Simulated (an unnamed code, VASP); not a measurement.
## Cross-check of TlIO3 between VASP and the unnamed code

One calculation is typed for both programs; each brings its own data sets. How far apart do they land? The cell is taken from a series of runs on this material, whose earlier steps may have relaxed, scaled, displaced or heated it; both programs get it as it stands.

Method: plane waves, with VASP 6.6.1 beside it; G0W0 gap at PBEsol, in the unnamed code.

## Step 1: Set-up

Symmetry: R3m, No. 160, trigonal system. The conventional cell has a = 6.302 Å, b = 6.302 Å, c = 7.966 Å, α = 90.00°, β = 90.00°, γ = 120.00°. Nearest to Tl lie 3 O at 2.94 Å. I has 3 O at 1.82 Å nearest. O has 1 I at 1.82 Å nearest. Farther neighbours and most contacts between anions are not listed.

Structure file:

```cif
data_structure
_symmetry_space_group_name_H-M 'R3m:H'
_symmetry_Int_Tables_number 160
_cell_length_a 6.3016
_cell_length_b 6.3016
_cell_length_c 7.9663
_cell_angle_alpha 90.000
_cell_angle_beta 90.000
_cell_angle_gamma 120.000
_cell_volume 273.96
loop_
_atom_site_label
_atom_site_type_symbol
_atom_site_symmetry_multiplicity
_atom_site_Wyckoff_symbol
_atom_site_fract_x
_atom_site_fract_y
_atom_site_fract_z
_atom_site_occupancy
Tl1 Tl 3 a 0.33333 0.66667 0.67542 1
I1 I 3 a 0.33333 0.66667 0.16853 1
O1 O 9 b 0.62759 0.81380 0.27569 1
```

## Step 2: VASP: G0W0 gap, PBEsol

Quasiparticle shifts depend on high empty states and on the cores, so they are the hardest test of two PAW sets.

Lines of VASP's logs that name or quote its potential files are left out.

The run reads the wave functions of an earlier VASP run, which isn't shown here.

Input file INCAR:

```
SYSTEM = TlIO3
PREC = Accurate
ENCUT = 440
ISMEAR = 0
SIGMA = 0.01
LREAL = .FALSE.
GGA = PS
NBANDS = 80
ALGO = EVGW0
NELMGW = 1
ENCUTGW = 114.29
NOMEGA = 64
PRECFOCK = Fast
NBANDSGW = 28
LWAVE = .FALSE.
LCHARG = .FALSE.
```

Input file POSCAR:

```
TlIO3
1.0
    3.1507925805      1.8191109445      2.6554335853
   -3.1507925805      1.8191109445      2.6554335853
    0.0000000000     -3.6382218890      2.6554335853
Tl I O
1 1 3
Direct
    0.0087508500      0.0087508500      0.0087508500
    0.5018673300      0.5018673300      0.5018673300
    0.9032876500      0.4618970900      0.4618970900
    0.4618970900      0.9032876500      0.4618970900
    0.4618970900      0.4618970900      0.9032876500
```

Input file KPOINTS:

```
Automatic mesh
0
Gamma
2 2 2
0 0 0
```

The projector-augmented-wave data sets are Tl_d_GW, I_GW and O_GW (PBE family, release 64).

Started as:

```sh
$ export OMP_NUM_THREADS=3
$ mpirun -np 1 vasp_std
```

Numbers of over 12 decimals in the logs are rounded to 6 here.

Output:

```text
[banner, memory and clock lines left out]
running    1 mpi-ranks, on    1 nodes
 distrk:  each k-point on    1 cores,    1 groups
 distr:  one band on    1 cores,    1 groups
 Offloading initialized ...    1 GPUs detected
 POSCAR found type information on POSCAR TlI O
 POSCAR found :  3 types and       5 ions
|                                                                             |
|               ----> ADVICE to this user running VASP <----                  |
|                                                                             |
|     You enforced a specific xc type in the INCAR file but a different       |
|     [... a line on the potential file left out ...]
|     I HOPE YOU KNOW WHAT YOU ARE DOING!                                     |
|                                                                             |

|                                                                             |
|           W    W    AA    RRRRR   N    N  II  N    N   GGGG   !!!           |
|           W    W   A  A   R    R  NN   N  II  NN   N  G    G  !!!           |
|           W    W  A    A  R    R  N N  N  II  N N  N  G       !!!           |
|           W WW W  AAAAAA  RRRRR   N  N N  II  N  N N  G  GGG   !            |
|           WW  WW  A    A  R   R   N   NN  II  N   NN  G    G                |
|           W    W  A    A  R    R  N    N  II  N    N   GGGG   !!!           |
|                                                                             |
|     The default for ENCUTGWSOFT is different in this version of VASP.       |
|     please manually set ENCUTGWSOFT =114.29 in the INCAR file.              |
|                                                                             |

 LDA part: xc-table for (Slater+PW92), standard interpolation
 found WAVECAR, reading the header
 POSCAR, INCAR and KPOINTS ok, starting setup
 FFT: planning ... GRIDC
 FFT: planning ... GRID_SOFT
 FFT: planning ... GRID
 reading WAVECAR
 the WAVECAR file was read successfully
 initial charge from wavefunction

 The Fermi energy was updated, please check that it is located mid-gap
 values below the HOMO (VB) or above the LUMO (CB) will cause erroneous energies
 E-fermi :   3.2990

 calculate exact exchange contribution
 the WAVEDER file was read successfully
|                                                                             |
|           W    W    AA    RRRRR   N    N  II  N    N   GGGG   !!!           |
|           W    W   A  A   R    R  NN   N  II  NN   N  G    G  !!!           |
|           W    W  A    A  R    R  N N  N  II  N N  N  G       !!!           |
|           W WW W  AAAAAA  RRRRR   N  N N  II  N  N N  G  GGG   !            |
|           WW  WW  A    A  R   R   N   NN  II  N   NN  G    G                |
|           W    W  A    A  R    R  N    N  II  N    N   GGGG   !!!           |
|                                                                             |
|     Automatic setting of frequency mesh for GW failed. Frequency mesh       |
|     properly not suitable for determining QP energies. Consider             |
|     increasing number of kpoints.                                           |
|                                                                             |

energies w=
    0.000    0.000    1.284    0.000    2.566    0.000    3.842    0.000
    5.111    0.000    6.371    0.000    7.620    0.000    8.856    0.000
   10.077    0.000   11.284    0.000   12.476    0.000   13.653    0.000
   14.814    0.000   15.960    0.000   17.093    0.000   18.211    0.000
   19.318    0.000   20.414    0.000   21.500    0.000   22.579    0.000
   23.651    0.000   24.718    0.000   25.783    0.000   26.848    0.000
   27.913    0.000   28.983    0.000   30.058    0.000   31.142    0.000
   32.237    0.000   33.345    0.000   34.470    0.000   35.615    0.000
   36.784    0.000   37.979    0.000   39.205    0.000   40.466    0.000
   41.768    0.000   43.116    0.000   44.514    0.000   45.972    0.000
   47.495    0.000   49.092    0.000   50.774    0.000   52.551    0.000
   54.436    0.000   56.445    0.000   58.593    0.000   60.903    0.000
   63.398    0.000   66.107    0.000   69.064    0.000   72.311    0.000
   75.899    0.000   79.892    0.000   84.368    0.000   89.427    0.000
   95.197    0.000  101.846    0.000  109.595    0.000  118.746    0.000
  129.719    0.000  143.119    0.000  159.842    0.000  181.287    0.000
 responsefunction array rank=     280
 LDA part: xc-table for (Slater+PW92), standard interpolation

 allocating  64 responsefunctions rank=   280
 shmem allocating  64 responsefunctions rank=   280
 response function shared by NCSHMEM nodes    1
 Doing            64  frequencies on each core in blocks of            64
NQ=   1    0.0000    0.0000    0.0000,
|.........|.........|.........|.........|.........|.........|.........|.........
 performed         37000 updates of chi_q(r,r)
 total number of BLAS operations         18.71 Gflops
NQ=   2    0.5000    0.0000    0.0000,
|.........|.........|.........|.........|.........|.........|.........|.........
 performed         87000 updates of chi_q(r,r)
 total number of BLAS operations         42.79 Gflops
NQ=   3    0.5000    0.5000    0.0000,
|.........|.........|.........|.........|.........|.........|.........|.........
 performed        137000 updates of chi_q(r,r)
 total number of BLAS operations         67.67 Gflops
NQ=   4    0.5000    0.5000    0.5000,
|.........|.........|.........|.........|.........|.........|.........|.........
 performed        174000 updates of chi_q(r,r)
 total number of BLAS operations         90.95 Gflops
 resolving degeneracies of screened two electron integrals

 calculate QP shifts <psi_nk| G(iteration)W_0 |psi_nk>: iteration 1
 entering main loop
```

Hardware: 1 × NVIDIA H100 80GB HBM3 (shared with other runs) with 1 MPI rank × 3 threads of AMD EPYC 7R13 (Zen 3), shared host.

Parts of OUTCAR (step 2):

```text
ion  position               nearest neighbor table
   1  0.009  0.009  0.009-
   2  0.502  0.502  0.502-   5 1.82   4 1.82   3 1.82   5 2.72   4 2.72   3 2.72
   3  0.903  0.462  0.462-   2 1.82   2 2.72
   4  0.462  0.903  0.462-   2 1.82   2 2.72
   5  0.462  0.462  0.903-   2 1.82   2 2.72

  LATTYP: Found a trigonal (rhomboedric) cell.
 ALAT       =     4.5042186936
 COS(alpha) =     0.0213425950

 Subroutine GETGRP returns: Found  6 space group operations
 (whereof  6 operations were pure point group operations)

The static configuration has the point symmetry C_3v.

 Found      4 irreducible k-points:

   k-points           NKPTS =      4   k-points in BZ     NKDIM =      8   number of bands    NBANDS=     80

   dimension x,y,z NGX =    32 NGY =   32 NGZ =   32
   dimension x,y,z NGXF=    64 NGYF=   64 NGZF=   64

   ENCUT  =  440.0 eV  32.34 Ry    5.69 a.u.   7.70  7.70  7.70*2*pi/ulx,y,z

   NELECT =      40.0000    total number of electrons

  energy-cutoff  :      440.00
  volume of cell :       91.32
      direct lattice vectors                 reciprocal lattice vectors
     3.150792581  1.819110944  2.655433585     0.158690230  0.091619847  0.125528778
    -3.150792581  1.819110944  2.655433585    -0.158690230  0.091619847  0.125528778
     0.000000000 -3.638221889  2.655433585     0.000000000 -0.183239694  0.125528778

 k-points in reciprocal lattice and weights: Automatic mesh
   0.00000000  0.00000000  0.00000000       0.125
   0.50000000  0.00000000  0.00000000       0.375
   0.50000000  0.50000000  0.00000000       0.375
   0.50000000  0.50000000  0.50000000       0.125

 E-fermi :   3.2990

 QP shifts <psi_nk| G(iteration)W_0 |psi_nk>: iteration 1
 for sc-GW calculations column KS-energies equals QP-energies in previous step
 and V_xc(KS)=  KS-energies - (<T + V_ion + V_H > + <T+V_H+V_ion>^1  + <V_x>^1)
 k-point   1 :       0.0000    0.0000    0.0000
  band No.  KS-energies  QP-energies   sigma(KS)   V_xc(KS)     V^pw_x(r,r')   Z            occupation Imag(sigma)
    ...
     17       0.5246      -0.0042     -18.9110     -18.1975     -24.0218       0.7410       2.0000       0.7733
     18       0.5246      -0.0042     -18.9110     -18.1975     -24.0218       0.7410       2.0000       0.7733
     19       0.5825       0.1457     -18.5086     -17.9241     -23.1324       0.7473       2.0000       0.7145
     20       0.8802       0.3873     -19.1853     -18.5168     -24.2794       0.7373       2.0000       0.7480
     21       8.3804       9.8353      -8.2550     -10.0131      -5.0005       0.8275       0.0000      -0.4531
     22       8.6640      10.5048     -12.2358     -14.5502      -9.1869       0.7954       0.0000      -0.5396
     23       8.6640      10.5048     -12.2358     -14.5502      -9.1869       0.7954       0.0000      -0.5396
     24       9.0458      10.8507     -10.6437     -12.8847      -7.1715       0.8054       0.0000      -0.5650
    ...

 k-point   2 :       0.5000    0.0000    0.0000
  band No.  KS-energies  QP-energies   sigma(KS)   V_xc(KS)     V^pw_x(r,r')   Z            occupation Imag(sigma)
    ...
     17       0.6872       0.2088     -19.1906     -18.5469     -24.1402       0.7432       2.0000       0.7292
     18       0.8684       0.4359     -18.2416     -17.6662     -22.5866       0.7517       2.0000       0.6619
     19       0.8940       0.3942     -19.0587     -18.3834     -24.0878       0.7402       2.0000       0.7391
     20       1.7647       1.4322     -17.7826     -17.3511     -21.0803       0.7705       2.0000       0.5007
     21       5.8818       6.9674      -8.0108      -9.3169      -5.0286       0.8312       0.0000      -0.3796
     22       6.2763       8.0089     -12.9480     -15.1447     -10.1431       0.7887       0.0000      -0.4345
     23       8.2425      10.0341     -11.9869     -14.2409      -8.8054       0.7949       0.0000      -0.5231
     24       8.4242       9.9505      -9.1513     -11.0151      -6.0210       0.8189       0.0000      -0.4599
    ...

 k-point   3 :       0.5000    0.5000    0.0000
  band No.  KS-energies  QP-energies   sigma(KS)   V_xc(KS)     V^pw_x(r,r')   Z            occupation Imag(sigma)
    ...
     17       0.5004      -0.0541     -18.4963     -17.7499     -23.4921       0.7429       2.0000       0.7671
     18       1.1392       0.6541     -16.9813     -16.3525     -20.3952       0.7715       2.0000       0.5438
     19       1.2702       0.8499     -19.6639     -19.0942     -24.7002       0.7377       2.0000       0.7120
     20       1.7302       1.3885     -17.7509     -17.3061     -21.2229       0.7680       2.0000       0.5211
     21       5.3407       6.8681     -12.6694     -14.6020     -10.1469       0.7903       0.0000      -0.3757
     22       5.9172       7.5412     -12.7886     -14.8372     -10.2450       0.7927       0.0000      -0.3841
     23       7.4213       8.7658      -9.0168     -10.6549      -6.0116       0.8208       0.0000      -0.4232
     24       7.5311       8.9767      -9.5753     -11.3486      -6.4569       0.8152       0.0000      -0.4483
    ...

 k-point   4 :       0.5000    0.5000    0.5000
  band No.  KS-energies  QP-energies   sigma(KS)   V_xc(KS)     V^pw_x(r,r')   Z            occupation Imag(sigma)
    ...
     17       1.0256       0.5994     -19.1739     -18.6003     -23.9792       0.7429       2.0000       0.6991
     18       1.0256       0.5994     -19.1739     -18.6003     -23.9792       0.7429       2.0000       0.6991
     19       1.3896       0.9873     -19.8215     -19.2756     -24.8591       0.7370       2.0000       0.7051
     20       1.9666       1.5850     -16.5465     -16.0566     -19.6890       0.7789       2.0000       0.4718
     21       4.6315       6.0584     -11.4868     -13.2707      -8.8023       0.7998       0.0000      -0.3632
     22       4.6315       6.0584     -11.4868     -13.2707      -8.8023       0.7998       0.0000      -0.3632
     23       5.6147       7.3453     -11.9730     -14.1317      -9.0324       0.8017       0.0000      -0.3987
     24       8.1053       9.6198     -10.5753     -12.4466      -7.7416       0.8093       0.0000      -0.4467
    ...
```

## Rerun on a finer frequency grid

The log of VASP's run of step 2 holds a warning that should have been acted on:

```text
 -----------------------------------------------------------------------------
|                                                                             |
|           W    W    AA    RRRRR   N    N  II  N    N   GGGG   !!!           |
|           W    W   A  A   R    R  NN   N  II  NN   N  G    G  !!!           |
|           W    W  A    A  R    R  N N  N  II  N N  N  G       !!!           |
|           W WW W  AAAAAA  RRRRR   N  N N  II  N  N N  G  GGG   !            |
|           WW  WW  A    A  R   R   N   NN  II  N   NN  G    G                |
|           W    W  A    A  R    R  N    N  II  N    N   GGGG   !!!           |
|                                                                             |
|     Automatic setting of frequency mesh for GW failed. Frequency mesh       |
|     properly not suitable for determining QP energies. Consider             |
|     increasing number of kpoints.                                           |
|                                                                             |
 -----------------------------------------------------------------------------
```

The input set NOMEGA = 64 and nothing else about the grid, which reaches 181 eV with a spacing of 1.22 eV near 10 eV. Its first step, 1.28 eV, is too large beside a starting gap of 2.66 eV. The warning suggests more k points, but the grid itself can be refined on the same mesh. Unless CSHIFT is set, fewer frequencies also mean a wider broadening of the response, and a wide broadening shifts the quasiparticle levels.

The rerun takes more frequencies, sets the end of the grid's dense part (OMEGAMAX), and fixes CSHIFT so that grid and broadening can be tested one at a time. After a fresh ground state and empty bands, the GW step runs with these changes:

```diff
-NOMEGA = 64
+NOMEGA = 384
+MAXMEM = 1400
+OMEGAMAX = 30
+CSHIFT = 0.2
```

MAXMEM only caps each rank's memory. Started by `mpirun -np 8 vasp_std`, it gives these band edges in OUTCAR:

```text
 k-point   4 :       0.5000    0.5000    0.5000
  band No.  KS-energies  QP-energies   sigma(KS)   V_xc(KS)     V^pw_x(r,r')   Z            occupation Imag(sigma)
    ...
     20       1.9666       1.7804     -16.3060     -16.0567     -19.6890       0.7465       2.0000       0.0475
     21       4.6315       5.8423     -11.6996     -13.2707      -8.8023       0.7706       0.0000      -0.0381
```

One finer run alone wouldn't show convergence, so it is part of a series:

| run | NOMEGA | OMEGAMAX (eV) | CSHIFT (eV) | spacing near 10 eV (eV) | grid warning | gap (eV) |
| --- | --- | --- | --- | --- | --- | --- |
| first run | 64 | default | default | 1.22 | yes | 4.473 |
| the same again | 64 | default | default | 1.22 | yes | 4.473 |
| test | 192 | 30 | 0.4 | 0.29 | no | 4.074 |
| test | 192 | 30 | 0.2 | 0.29 | no | 4.063 |
| rerun | 384 | 30 | 0.2 | 0.15 | no | 4.062 |

Doubling the grid from 192 to 384 points moves the gap by 1 meV, and the warning is gone. Halving the broadening from 0.4 to 0.2 eV moves it by 11 meV. That leaves about 0.02 eV of doubt from the frequency integration. The first run was on 1 × NVIDIA H100 80GB HBM3 (shared with other runs) with 1 MPI rank × 3 threads of AMD EPYC 7R13 (Zen 3), shared host. The new runs used another build of VASP 6.6.1, on 8 MPI ranks of AMD EPYC (Zen 4) in a virtual machine, shared host.

The quasiparticle gap on this mesh is 4.06 eV, not 4.47 eV: the first grid put it 0.41 eV (10 %) too high. Any other number that rests on VASP's first quasiparticle levels is still that of the coarse grid. Convergence in the bands, the response cutoff and the k mesh is a separate matter, which this test doesn't settle.

(Continued in part 2 of 2.)

[Lines on the potential files, build, host, timing and source positions are cut from VASP's logs without a mark.]

[Logs are printed without paths, hosts, clocks, repeated set-up lines and the standing remarks that a program may print on its own settings, such as how far it seeks lower states.]

[Hosts, paths, dates, database ids (printed as entryN), source tags and the programs' standing remarks are cut or masked in the printed files.]
